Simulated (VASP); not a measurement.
MgO:

```
CELL_PARAMETERS angstrom
3.02616 0.00000 0.00000
-1.51308 2.62073 0.00000
0.00000 0.00000 2.59929
ATOMIC_POSITIONS crystal
Mg 0.00000 0.00000 0.00000
O 0.33333 0.66667 0.50000
```

This cell differs from its parent crystal: strain +0.030 along x and y, -0.030 along z.

Base run:

```yaml
Program: VASP 6.6.1
Functional: LDA
Potentials_or_basis: VASP PAW LDA potentials, release 64 (Mg, O)
Cutoff: 520 eV
k_mesh: 9 × 9 × 8
Occupations: gaussian, width 0.05 eV
Spin: no spin polarisation
```

Its results: band gap on the k mesh 2.30 eV, indirect (least direct gap 2.60 eV); pressure -12.6 GPa.

Problem. The run is repeated on the same cell with these changes: potentials or basis from VASP PAW LDA potentials, release 64 (Mg, O) to VASP PAW LDA potentials, release 64 (Mg_sv, O); cutoff from 520 eV to 600 eV; further incar settings from ALGO = Normal; EDIFF = 1e-07; NBANDS = 11 to ALGO = Normal; EDIFF = 1e-06; NBANDS = 15; valence electrons from 8 to 16. What comes out?

Solution. Band gap on the k mesh 2.33 eV, indirect (least direct gap 2.62 eV); pressure -10.9 GPa.

Caveats: the cutoff is under 1.25 times the usual one of these potentials, so pressure, stress and relaxed cells hold a basis-set (Pulay) error (some runs).

A k mesh can miss the band edges.

Refining the calculation:

A setting needs another look in one of the VASP runs behind these results (MgO, LDA, 9×9×8 mesh, Mg_sv). ENCUT = 600 eV leaves little margin over the default cutoff (ENMAX) of the Mg_sv potential. An incomplete basis shows most in the stress, where it acts as a false pressure (Pulay stress), and so also in a relaxed cell. The usual choice for stresses is about 1.3 times the largest ENMAX.

So the calculation was run again with this line in the INCAR, and nothing else changed:

```
ENCUT = 650
```

|  | first run | second run |
| --- | --- | --- |
| pressure (GPa) | -10.93 | -11.24 |
| gap on the k mesh (eV) | 2.33 | 2.32 |

With the change the pressure falls by 0.31 GPa. As far as this setting goes, the second run's values are the better ones. The other settings and the input cell are as before, and weren't tested.

Both runs used VASP 6.6.1, the later one in a build with local bug fixes that don't change this comparison. The second took 8.1 s on one core of an Intel Xeon 6975P-C, on a shared host.

The runs were launched with `mpirun -np 1 vasp_std > vasp.out`.
